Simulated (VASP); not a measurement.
Crystal: MgO.

```
CELL_PARAMETERS angstrom
3.45115 0.00000 0.00000
-1.72557 2.98878 0.00000
0.00000 0.00000 4.13761
ATOMIC_POSITIONS crystal
Mg 0.66667 0.33333 0.75000
Mg 0.33333 0.66667 0.25000
O 0.66667 0.33333 0.25000
O 0.33333 0.66667 0.75000
```

Base run:

| Item | Value |
| --- | --- |
| Program | VASP 6.6.1 |
| Functional | LDA |
| Potentials or basis | VASP PAW LDA potentials, release 64 (Mg_sv, O) |
| Cutoff | 600 eV |
| k mesh | 12 × 12 × 6 |
| Occupations | fermi-dirac, width 0.02 eV |
| Spin | no spin polarisation |

Its results: band gap on the k mesh 3.50 eV, direct; pressure 0.4 GPa.

**Question.** The run is repeated on the same cell with these changes: potentials or basis from VASP PAW LDA potentials, release 64 (Mg_sv, O) to VASP PAW LDA potentials, release 64 (Mg, O); cutoff from 600 eV to 520 eV; further incar settings from ALGO = Normal; EDIFF = 1e-06; NBANDS = 24 to ALGO = Normal; EDIFF = 1e-07; NBANDS = 16; valence electrons from 32 to 16. What comes out?

**Answer.** Band gap on the k mesh 3.49 eV, direct; pressure -1.7 GPa.

Caveats: the cutoff is under 1.25 times the usual one of these potentials, so pressure, stress and relaxed cells hold a basis-set (Pulay) error (some runs).

A k mesh can miss the band edges.

Checking the settings:

A setting needs another look in one of the VASP runs behind these results (MgO, LDA, 12×12×6 mesh, Mg_sv). ENCUT = 600 eV leaves little margin over the default cutoff (ENMAX) of the Mg_sv potential. An incomplete basis shows most in the stress, where it acts as a false pressure (Pulay stress), and so also in a relaxed cell. The usual choice for stresses is about 1.3 times the largest ENMAX.

The run was repeated with this line in the INCAR, all else as before:

```
ENCUT = 650
```

|  | first run | second run |
| --- | --- | --- |
| pressure (GPa) | 0.36 | 0.03 |
| gap on the k mesh (eV) | 3.50 | 3.50 |

With the change the pressure falls by 0.33 GPa. As far as this setting goes, the second run's values are the better ones. The other settings and the input cell are as before, and weren't tested.

Both runs used VASP 6.6.1, the later one in a build with local bug fixes that don't change this comparison. The second took 37 s on one core of an Intel Xeon 6975P-C, on a shared host.

The runs were launched with:

```sh
mpirun -np 1 vasp_std > vasp.out
```
